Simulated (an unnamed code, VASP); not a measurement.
# Cross-check of TiSe2 between VASP and the unnamed code

Wanted: the spread between two codes on one cell, functional and k mesh. The cell is taken from a series of runs on this material, whose earlier steps may have relaxed, scaled, displaced or heated it; both programs get it as it stands.

Main program and level: unnamed code; plane waves, with VASP 6.6.1 beside it; PBE.

**1. The structure**

The cell holds 3 atoms: 1 Ti and 2 Se. Its edges and angles: a = 3.494 Å, b = 3.520 Å, c = 30.460 Å, α = 90.0°, β = 90.0°, γ = 119.8°. Vacuum lies along c.

Coordinates:

```xyz
3
Lattice="3.4936 0.0000 0.0000 -1.7468 3.0558 0.0000 0.0000 0.0000 30.4600" Properties=species:S:1:pos:R:3
Ti    0.0000    2.0402   10.0000
Se    1.7468    1.0171   11.6144
Se    1.7468    1.0171    8.3856
```

**2. VASP: zone-centre phonons, PBE, pair 1**

Second derivatives magnify differences that forces hide, and they need a tight electronic threshold.

Lines of VASP's logs that name or quote its potential files are left out.

File INCAR:

```
SYSTEM = TiSe2
PREC = Accurate
ENCUT = 500
EDIFF = 1E-08
NELM = 120
ISMEAR = 0
SIGMA = 0.01
LREAL = .FALSE.
ALGO = Normal
GGA = PE
NBANDS = 18
LASPH = .TRUE.
LORBIT = 11
LWAVE = .FALSE.
LCHARG = .FALSE.
ISIF = 2
LDIPOL = .TRUE.
IDIPOL = 3
DIPOL = 0.5 0.5 0.328
LVHAR = .TRUE.
IBRION = 8
GGA_COMPAT = .FALSE.
EFERMI = MIDGAP
NELMDL = -8
KPAR = 2
```

File POSCAR:

```
TiSe2
1.0
    3.4935676251      0.0000000000      0.0000000000
   -1.7467838126      3.0557734963      0.0000000000
    0.0000000000      0.0000000000     30.4600000000
Ti Se
1 2
Direct
    0.3338229676      0.6676459352      0.3282994091
    0.6664218495      0.3328436991      0.3812994022
    0.6664218495      0.3328436991      0.2752994160
```

File KPOINTS:

```
Automatic mesh
0
Gamma
9 9 1
0 0 0
```

Potentials, in the order of the species: Ti_sv and Se (PBE family, release 64).

Command:

```console
> mpirun -np 2 vasp_std
```

Numbers of over 12 decimals in the logs are rounded to 6 here.

Log:

```text
[banner, memory and clock lines left out]
running    2 mpi-ranks, on    1 nodes
 distrk:  each k-point on    1 cores,    2 groups
 distr:  one band on    1 cores,    1 groups

 POSCAR found type information on POSCAR TiSe
 POSCAR found :  2 types and       3 ions
 LDA part: xc-table for (Slater+PW92), standard interpolation
 POSCAR, INCAR and KPOINTS ok, starting setup
 FFT: planning ... GRIDC
 FFT: planning ... GRID_SOFT
 FFT: planning ... GRID
 WAVECAR not read
 entering main loop
       N       E                     dE             d eps       ncg     rms          rms(c)
DAV:   1     0.166254197013E+03    0.16625E+03   -0.10261E+04  1100   0.960E+02
DAV:   2     0.321747432552E+01   -0.16304E+03   -0.16005E+03  1222   0.234E+02
DAV:   3    -0.198121828156E+02   -0.23030E+02   -0.22963E+02  1610   0.821E+01
DAV:   4    -0.208944239473E+02   -0.10822E+01   -0.10791E+01  1266   0.165E+01
DAV:   5    -0.209789411024E+02   -0.84517E-01   -0.84459E-01  1394   0.351E+00
DAV:   6    -0.209796529833E+02   -0.71188E-03   -0.71183E-03  1226   0.430E-01
DAV:   7    -0.209796739265E+02   -0.20943E-04   -0.20943E-04  1398   0.628E-02
DAV:   8    -0.209796741010E+02   -0.17455E-06   -0.17441E-06  1254   0.657E-03    0.120E+01
DAV:   9    -0.202192194097E+02    0.76045E+00   -0.38178E+01  1142   0.438E+01    0.152E+01
DAV:  10    -0.185748832583E+02    0.16443E+01   -0.46327E+01  1198   0.410E+01    0.622E+00
DAV:  11    -0.178327705177E+02    0.74211E+00   -0.32766E+00  1034   0.146E+01    0.124E+00
DAV:  12    -0.178517295931E+02   -0.18959E-01   -0.16825E-01  1182   0.271E+00    0.119E+00
DAV:  13    -0.178406585660E+02    0.11071E-01   -0.58637E-02  1094   0.194E+00    0.218E-01
DAV:  14    -0.178408987418E+02   -0.24018E-03   -0.23726E-03  1064   0.453E-01    0.203E-01
[...]
DAV:  24    -0.178404889297E+02   -0.57246E-05   -0.23435E-07   938   0.240E-03    0.289E-04
DAV:  25    -0.178404910798E+02   -0.21501E-05   -0.51585E-08  1072   0.691E-04    0.442E-04
DAV:  26    -0.178404926080E+02   -0.15282E-05   -0.71308E-08   962   0.165E-03    0.229E-04
DAV:  27    -0.178404928748E+02   -0.26678E-06   -0.20812E-09   864   0.422E-04    0.112E-04
DAV:  28    -0.178404931056E+02   -0.23077E-06   -0.13406E-09   766   0.266E-04    0.261E-05
DAV:  29    -0.178404931426E+02   -0.37021E-07    0.90879E-10   594   0.114E-04    0.370E-05
DAV:  30    -0.178404931588E+02   -0.16189E-07    0.10713E-09   528   0.982E-05    0.102E-05
DAV:  31    -0.178404931618E+02   -0.29577E-08    0.11977E-09   536   0.362E-05
   1 F= -.17840493E+02 E0= -.17840493E+02  d E =0.000000E+00
 Linear response reoptimize wavefunctions to high precision
DAV:   1    -0.178404931633E+02   -0.15430E-08    0.12214E-09   598   0.179E-05
DAV:   2    -0.178404931633E+02   -0.23647E-10    0.12375E-09   534   0.716E-06
DAV:   3    -0.178404931633E+02    0.32742E-10    0.12322E-09   526   0.365E-06
 Linear response DOF=           6
 Linear response progress:
  Degree of freedom:   1/  6
       N       E                     dE             d eps       ncg     rms          rms(c)
RMM:   1    -0.722327445388E+00   -0.72233E+00    0.10586E+01  1506   0.131E+02
RMM:   2    -0.696964473651E+00    0.25363E-01   -0.28690E-01  2431   0.426E+00    0.218E-01
RMM:   3    -0.694198158800E+00    0.27663E-02   -0.21957E-02  2758   0.921E-01    0.114E-01
RMM:   4    -0.694325592492E+00   -0.12743E-03   -0.15880E-02  3058   0.475E-01    0.358E-02
RMM:   5    -0.695781670095E+00   -0.14561E-02   -0.99493E-04  3110   0.162E-01    0.153E-02
RMM:   6    -0.696353234048E+00   -0.57156E-03   -0.35276E-04  3123   0.741E-02    0.681E-03
RMM:   7    -0.696354611184E+00   -0.13771E-05   -0.44607E-05  3154   0.318E-02    0.237E-03
RMM:   8    -0.696343881130E+00    0.10730E-04   -0.11904E-05  3388   0.148E-02    0.120E-03
RMM:   9    -0.696388166602E+00   -0.44285E-04   -0.27038E-06  3358   0.686E-03    0.312E-04
RMM:  10    -0.696382573577E+00    0.55930E-05   -0.44936E-07  3456   0.318E-03    0.111E-04
RMM:  11    -0.696383581436E+00   -0.10079E-05   -0.36233E-07  3397   0.177E-03    0.105E-04
RMM:  12    -0.696389554295E+00   -0.59729E-05    0.65043E-08  3258   0.966E-04    0.666E-05
[...]
RMM:   6    -0.698570729759E+00   -0.83947E-03   -0.32874E-04  1798   0.833E-02    0.126E-02
RMM:   7    -0.698946075498E+00   -0.37535E-03   -0.51442E-05  1829   0.407E-02    0.503E-03
RMM:   8    -0.698779657142E+00    0.16642E-03   -0.19078E-05  1984   0.198E-02    0.120E-03
RMM:   9    -0.698795952809E+00   -0.16296E-04   -0.67864E-06  2074   0.886E-03    0.467E-04
RMM:  10    -0.698800974925E+00   -0.50221E-05   -0.26235E-06  2172   0.442E-03    0.348E-04
RMM:  11    -0.698814253705E+00   -0.13279E-04   -0.95941E-07  1889   0.252E-03    0.935E-05
RMM:  12    -0.698817803089E+00   -0.35494E-05   -0.10375E-06  2102   0.149E-03    0.855E-05
RMM:  13    -0.698813389019E+00    0.44141E-05   -0.65508E-07  1967   0.964E-04    0.826E-05
RMM:  14    -0.698814096097E+00   -0.70708E-06   -0.60871E-07  2066   0.615E-04    0.712E-05
RMM:  15    -0.698814267179E+00   -0.17108E-06   -0.32334E-07  2171   0.423E-04    0.756E-05
 first order change of Fermi-energy  -0.21894E-01
 force on displaced ion       1 direction 2 :   0.000  -7.002   0.000
 Linear response progress:
  Degree of freedom:   3/  6
[...]
RMM:  24    -0.760652148686E+00   -0.71920E-07   -0.10322E-06  1935   0.417E-04    0.410E-05
RMM:  25    -0.760652191381E+00   -0.42695E-07   -0.86142E-07  1877   0.364E-04    0.365E-05
RMM:  26    -0.760652264656E+00   -0.73275E-07   -0.11539E-06  1915   0.331E-04    0.229E-05
RMM:  27    -0.760652278511E+00   -0.13854E-07   -0.15584E-06  1892   0.286E-04    0.221E-05
RMM:  28    -0.760652278234E+00    0.27678E-09   -0.13635E-06  1977   0.252E-04    0.246E-05
RMM:  29    -0.760652275385E+00    0.28488E-08   -0.71653E-07  1835   0.228E-04    0.238E-05
 first order change of Fermi-energy   0.39033E+00
 force on displaced ion       1 direction 3 :  -0.000   0.009 -29.969
 Linear response progress:
  Degree of freedom:   4/  6
       N       E                     dE             d eps       ncg     rms          rms(c)
RMM:   1    -0.792837787088E-01   -0.79284E-01   -0.43477E-04  3625   0.141E+00
RMM:   2    -0.750476154802E-01    0.42362E-02   -0.44787E-03  2818   0.360E-01    0.725E-02
RMM:   3    -0.754330301194E-01   -0.38541E-03   -0.11163E-03  3371   0.136E-01    0.438E-02
RMM:   4    -0.759848379168E-01   -0.55181E-03   -0.32715E-04  3279   0.840E-02    0.780E-03
RMM:   5    -0.759471319507E-01    0.37706E-04   -0.94949E-05  3751   0.373E-02    0.504E-03
RMM:   6    -0.759438617619E-01    0.32702E-05   -0.20033E-05  3763   0.162E-02    0.232E-03
RMM:   7    -0.759565612927E-01   -0.12700E-04   -0.42595E-06  3832   0.761E-03    0.124E-03
RMM:   8    -0.759607071167E-01   -0.41458E-05   -0.58653E-06  3745   0.384E-03    0.719E-04
RMM:   9    -0.759625742732E-01   -0.18672E-05    0.48834E-06  3681   0.212E-03    0.302E-04
RMM:  10    -0.759631328839E-01   -0.55861E-06   -0.62064E-07  3893   0.114E-03    0.143E-04
RMM:  11    -0.759633489327E-01   -0.21605E-06    0.14311E-06  3898   0.595E-04    0.509E-05
RMM:  12    -0.759629268280E-01    0.42210E-06   -0.30956E-07  3828   0.328E-04    0.396E-05
RMM:  13    -0.759630246816E-01   -0.97854E-07    0.13005E-07  3893   0.191E-04    0.918E-06
RMM:  14    -0.759630069577E-01    0.17724E-07   -0.25299E-09  3903   0.107E-04    0.138E-05
RMM:  15    -0.759629841854E-01    0.22772E-07    0.20381E-08  3820   0.612E-05    0.700E-06
RMM:  16    -0.759629947892E-01   -0.10604E-07   -0.24362E-08  3919   0.352E-05    0.273E-06
RMM:  17    -0.759629983140E-01   -0.35249E-08    0.38460E-09  3971   0.204E-05    0.156E-06
 first order change of Fermi-energy  -0.33797E-03
 force on displaced ion       2 direction 1 :  -2.217   0.026  -0.005
 Linear response progress:
  Degree of freedom:   5/  6
       N       E                     dE             d eps       ncg     rms          rms(c)
RMM:   1    -0.796409838006E-01   -0.79641E-01   -0.34918E-04  2200   0.141E+00
RMM:   2    -0.753297318305E-01    0.43113E-02   -0.45548E-03  1750   0.356E-01    0.724E-02
RMM:   3    -0.757058196548E-01   -0.37609E-03   -0.11235E-03  2039   0.134E-01    0.437E-02
RMM:   4    -0.762452668621E-01   -0.53945E-03   -0.29657E-04  1976   0.844E-02    0.890E-03
RMM:   5    -0.762246357387E-01    0.20631E-04   -0.87688E-05  2102   0.416E-02    0.894E-03
RMM:   6    -0.762075302628E-01    0.17105E-04   -0.14056E-05  2067   0.207E-02    0.357E-03
RMM:   7    -0.762140688674E-01   -0.65386E-05   -0.17690E-06  2279   0.997E-03    0.207E-03
RMM:   8    -0.762233452814E-01   -0.92764E-05   -0.16180E-06  2271   0.486E-03    0.869E-04
RMM:   9    -0.762262336629E-01   -0.28884E-05    0.43405E-06  2355   0.250E-03    0.443E-04
RMM:  10    -0.762279734524E-01   -0.17398E-05    0.10312E-06  2348   0.126E-03    0.152E-04
RMM:  11    -0.762277596788E-01    0.21377E-06    0.23698E-06  2367   0.668E-04    0.717E-05
RMM:  12    -0.762278901267E-01   -0.13045E-06   -0.63223E-07  2401   0.368E-04    0.232E-05
RMM:  13    -0.762279061167E-01   -0.15990E-07    0.59114E-07  2397   0.195E-04    0.154E-05
RMM:  14    -0.762279225893E-01   -0.16473E-07   -0.19654E-07  2367   0.111E-04    0.630E-06
RMM:  15    -0.762278965660E-01    0.26023E-07    0.17407E-07  2370   0.614E-05    0.259E-06
RMM:  16    -0.762279084737E-01   -0.11908E-07   -0.67953E-08  2388   0.353E-05    0.134E-06
RMM:  17    -0.762279052784E-01    0.31953E-08    0.54355E-08  2283   0.198E-05    0.932E-07
 first order change of Fermi-energy  -0.23128E-01
 force on displaced ion       2 direction 2 :   0.000  -2.310   0.048
 Linear response progress:
  Degree of freedom:   6/  6
       N       E                     dE             d eps       ncg     rms          rms(c)
RMM:   1    -0.158345300215E+00   -0.15835E+00   -0.17872E-01  1968   0.249E+00
RMM:   2    -0.119516040192E+00    0.38829E-01   -0.20974E-02  1766   0.643E-01    0.228E-01
RMM:   3    -0.116488830956E+00    0.30272E-02   -0.14044E-02  1789   0.445E-01    0.205E-01
[... 3 lines left out ...]
RMM:   7    -0.114765446088E+00   -0.13737E-03   -0.90418E-05  2157   0.467E-02    0.889E-03
RMM:   8    -0.114845245873E+00   -0.79800E-04   -0.27624E-05  2175   0.249E-02    0.382E-03
RMM:   9    -0.114874205287E+00   -0.28959E-04   -0.56551E-06  2200   0.109E-02    0.190E-03
RMM:  10    -0.114919052786E+00   -0.44847E-04   -0.29714E-06  2011   0.648E-03    0.664E-04
RMM:  11    -0.114930121273E+00   -0.11068E-04    0.14592E-06  2213   0.309E-03    0.467E-04
RMM:  12    -0.114957237365E+00   -0.27116E-04   -0.38548E-08  2017   0.263E-03    0.326E-04
RMM:  13    -0.114960341463E+00   -0.31041E-05   -0.73967E-08  2124   0.137E-03    0.154E-04
RMM:  14    -0.114962983564E+00   -0.26421E-05    0.52417E-08  2100   0.917E-04    0.100E-04
RMM:  15    -0.114962417023E+00    0.56654E-06   -0.14792E-07  2217   0.596E-04    0.706E-05
RMM:  16    -0.114960764507E+00    0.16525E-05   -0.28547E-07  2158   0.395E-04    0.298E-05
RMM:  17    -0.114960006251E+00    0.75826E-06   -0.56192E-07  2340   0.202E-04    0.168E-05
RMM:  18    -0.114959360375E+00    0.64588E-06   -0.16688E-07  2280   0.118E-04    0.823E-06
RMM:  19    -0.114959013416E+00    0.34696E-06   -0.71102E-08  2282   0.725E-05    0.548E-06
RMM:  20    -0.114958832397E+00    0.18102E-06   -0.55848E-08  2199   0.480E-05    0.217E-06
RMM:  21    -0.114958842001E+00   -0.96033E-08   -0.58717E-08  2337   0.246E-05    0.239E-06
 first order change of Fermi-energy   0.61557E+00
 force on displaced ion       2 direction 3 :  -0.000   0.094  -4.834
 Linear response finished
```

OUTCAR, selected parts (step 2):

```text
ion  position               nearest neighbor table
   1  0.334  0.668  0.328-   3 2.59   2 2.59   3 2.59   2 2.59   3 2.60   2 2.60
   2  0.666  0.333  0.381-   1 2.59   1 2.59   1 2.60
   3  0.666  0.333  0.275-   1 2.59   1 2.59   1 2.60

  LATTYP: Found a base centered orthorhombic cell.
 ALAT       =     3.4935676251
 B/A-ratio  =     1.7493713156
 C/A-ratio  =     8.7188808887

 Subroutine GETGRP returns: Found  4 space group operations
 (whereof  2 operations were pure point group operations)

The static configuration has the point symmetry C_1h.
 The point group associated with its full space group is C_2v.

 Found     25 irreducible k-points:

   k-points           NKPTS =     25   k-points in BZ     NKDIM =     25   number of bands    NBANDS=     18

   dimension x,y,z NGX =    28 NGY =   28 NGZ =  224
   dimension x,y,z NGXF=    56 NGYF=   56 NGZF=  448

   ENCUT  =  500.0 eV  36.75 Ry    6.06 a.u.   6.37  6.42 55.54*2*pi/ulx,y,z

   NELECT =      24.0000    total number of electrons

 k-points in reciprocal lattice and weights: Automatic mesh
   0.00000000  0.00000000  0.00000000       0.012
   0.11111111  0.00000000  0.00000000       0.049
   0.22222222  0.00000000  0.00000000       0.049
   0.33333333  0.00000000  0.00000000       0.049
   0.44444444  0.00000000  0.00000000       0.049
   0.00000000  0.11111111  0.00000000       0.025
   0.11111111  0.11111111  0.00000000       0.049
   0.22222222  0.11111111  0.00000000       0.049
   0.33333333  0.11111111  0.00000000       0.049
[...]
0.00000000  0.44444444  0.00000000       0.025
   0.11111111  0.44444444  0.00000000       0.025

 dipolmoment           0.000000      0.000000      0.000000 electrons x Angstroem

 average (electrostatic) potential at core
       1 -85.0795       2 -61.3025       3 -61.3025

  Total       -0.1246800     -0.4614644      0.0592331      0.0000000      0.0000000      0.0000000
  in kB       -0.6143092     -2.2736758      0.2918467      0.0000000      0.0000000      0.0000000
  external PRESSURE =      -0.8653795 kB  Pullay stress =       0.0000000 kB

  energy-cutoff  :      500.00
  volume of cell :      325.18
      direct lattice vectors                 reciprocal lattice vectors
     3.493567625  0.000000000  0.000000000     0.286240344  0.163624693  0.000000000
    -1.746783813  3.055773496  0.000000000     0.000000000  0.327249386  0.000000000
     0.000000000  0.000000000 30.460000000     0.000000000  0.000000000  0.032829941

 POSITION                                       TOTAL-FORCE (eV/Angst)
 -----------------------------------------------------------------------------------
     -0.00000      2.04017     10.00000        -0.000000      0.001007      0.000000
      1.74678      1.01709     11.61438         0.000000     -0.000503      0.022091
      1.74678      1.01709      8.38562         0.000000     -0.000503     -0.022091
 -----------------------------------------------------------------------------------
    total drift:                                0.000000      0.000170      0.000010

 Eigenvectors and eigenvalues of the dynamical matrix
 ----------------------------------------------------

   1 f  =   12.619644 THz    79.291564 2PiTHz  420.946025 cm-1    52.190632 meV
             X         Y         Z           dx          dy          dz
     -0.000000  2.040175 10.000000     0.000000   -0.000000    0.981995
      1.746784  1.017095 11.614380    -0.000000    0.001875   -0.133565
      1.746784  1.017095  8.385620     0.000000   -0.001875   -0.133565

   2 f  =    6.826774 THz    42.893883 2PiTHz  227.716655 cm-1    28.233254 meV
             X         Y         Z           dx          dy          dz
     -0.000000  2.040175 10.000000    -0.000000    0.873675    0.000000
      1.746784  1.017095 11.614380     0.000000   -0.339988    0.052479
      1.746784  1.017095  8.385620     0.000000   -0.339988   -0.052479

   3 f  =    6.726034 THz    42.260917 2PiTHz  224.356340 cm-1    27.816628 meV
             X         Y         Z           dx          dy          dz
     -0.000000  2.040175 10.000000    -0.875860   -0.000000    0.000000
      1.746784  1.017095 11.614380     0.341225    0.000000   -0.000000
      1.746784  1.017095  8.385620     0.341225    0.000000    0.000000

   4 f  =    6.350131 THz    39.899048 2PiTHz  211.817562 cm-1    26.262019 meV
             X         Y         Z           dx          dy          dz
     -0.000000  2.040175 10.000000    -0.000000   -0.064866   -0.000000
      1.746784  1.017095 11.614380     0.000000    0.025500    0.705157
      1.746784  1.017095  8.385620     0.000000    0.025500   -0.705157

   5 f  =    1.864135 THz    11.712709 2PiTHz   62.180867 cm-1     7.709441 meV
             X         Y         Z           dx          dy          dz
     -0.000000  2.040175 10.000000    -0.000000   -0.000000    0.004025
      1.746784  1.017095 11.614380     0.000000   -0.707084    0.004869
      1.746784  1.017095  8.385620    -0.000000    0.707084    0.004869

   6 f  =    1.786608 THz    11.225587 2PiTHz   59.594816 cm-1     7.388812 meV
             X         Y         Z           dx          dy          dz
     -0.000000  2.040175 10.000000     0.000000    0.000000   -0.000000
      1.746784  1.017095 11.614380     0.707107    0.000000   -0.000000
      1.746784  1.017095  8.385620    -0.707107   -0.000000   -0.000000

   7 f/i=    0.001720 THz     0.010807 2PiTHz    0.057372 cm-1     0.007113 meV
             X         Y         Z           dx          dy          dz
     -0.000000  2.040175 10.000000     0.482565   -0.000000    0.000000
      1.746784  1.017095 11.614380     0.619327   -0.000000    0.000000
      1.746784  1.017095  8.385620     0.619327   -0.000000   -0.000000

   8 f/i=    0.002453 THz     0.015414 2PiTHz    0.081828 cm-1     0.010145 meV
             X         Y         Z           dx          dy          dz
     -0.000000  2.040175 10.000000     0.000000    0.482166    0.000000
      1.746784  1.017095 11.614380     0.000000    0.619482   -0.000225
      1.746784  1.017095  8.385620     0.000000    0.619482    0.000225

   9 f/i=    4.088448 THz    25.688473 2PiTHz  136.375929 cm-1    16.908453 meV
             X         Y         Z           dx          dy          dz
     -0.000000  2.040175 10.000000    -0.000000   -0.000000    0.188866
      1.746784  1.017095 11.614380    -0.000000    0.005319    0.694361
      1.746784  1.017095  8.385620     0.000000   -0.005319    0.694361

 ELASTIC MODULI CONTR FROM IONIC RELAXATION (kBar)
 Direction    XX          YY          ZZ          XY          YZ          ZX
 --------------------------------------------------------------------------------
 XX         -45.4405    -29.3665   -118.8058      0.0000      0.0000      0.0000
 YY         -29.3665    -43.3387   -118.1652      0.0000      0.0000      0.0000
 ZZ        -118.8058   -118.1652   -380.9315      0.0000      0.0000      0.0000
 XY           0.0000      0.0000      0.0000     -9.9175      0.0000      0.0000
 YZ           0.0000      0.0000      0.0000      0.0000    -29.8085      0.0000
 ZX           0.0000      0.0000      0.0000     -0.0000      0.0000    -17.0790
 --------------------------------------------------------------------------------

 vacuum level on the upper side and lower side of the slab         2.057         2.057
```

This run has no spin polarisation, so a moment on Ti, if there is one, isn't seen. The gap is read on the k-mesh alone, so it is an upper bound where the band edges lie off the mesh. Energies printed during the response cycles are not total energies of the cell.

**Correction: the dipole correction in a response run**

The input of VASP's phonon run in step 2 combines linear response (IBRION = 8) with the dipole correction (LDIPOL). VASP doesn't warn of that, but in this version the combination can spoil the modes that move atoms along the normal. The modes show it: a free slab can be moved in any direction at no cost, so three of them must be zero, yet only two lie within 10 cm⁻¹ of zero.

The rerun leaves the dipole correction out. Changes to INCAR:

```diff
-LDIPOL = .TRUE.
-IDIPOL = 3
-DIPOL = 0.5 0.5 0.328
-LVHAR = .TRUE.
-KPAR = 2
+KPAR = 8
```

KPAR shares the k points among the ranks. The runs of the test:

| run | LDIPOL |
| --- | --- |
| first run | on |
| rerun | off |
| finite displacements | on |

The modes in cm⁻¹, with imaginary ones negative and each column sorted, so that a row need not be the same vibration throughout:

| no. | first run | rerun | finite displacements |
| --- | --- | --- | --- |
| 1 | -136.4 | -0.1 | -0.1 |
| 2 | -0.1 | -0.1 | 0.0 |
| 3 | -0.1 | 0.0 | 0.0 |
| 4 | 59.6 | 59.6 | 59.5 |
| 5 | 62.2 | 62.2 | 62.1 |
| 6 | 211.8 | 211.6 | 211.6 |
| 7 | 224.4 | 224.3 | 224.5 |
| 8 | 227.7 | 227.5 | 227.6 |
| 9 | 420.9 | 292.7 | 292.3 |

Finite displacements (IBRION = 6) are an independent check, and do work with the dipole correction. Row by row, the rerun and that check differ by at most 0.5 cm⁻¹. Differences are taken before rounding. The first run was on 2 MPI ranks of Intel Xeon 6975P-C (Granite Rapids), shared host. The new runs used another build of VASP 6.6.1, on 8 MPI ranks of AMD EPYC (Zen 4) in a virtual machine, shared host.

Row by row, the first run and the rerun differ most at no. 1 (-136.4 against -0.1 cm⁻¹) and no. 9 (420.9 against 292.7 cm⁻¹). The new values replace the first ones. The other numbers above are still those of the first settings.

(Part 1 of 3 ends here.)

[Lines on the potential files, build, host, timing and source positions are cut from VASP's logs without a mark.]

[Logs are printed without paths, hosts, clocks, repeated set-up lines and the standing remarks that a program may print on its own settings, such as how far it seeks lower states.]

[Hosts, paths, dates, database ids (printed as entryN), source tags and the programs' standing remarks are cut or masked in the printed files.]

[VASP runs that did not converge can be left out without a line of their own.]
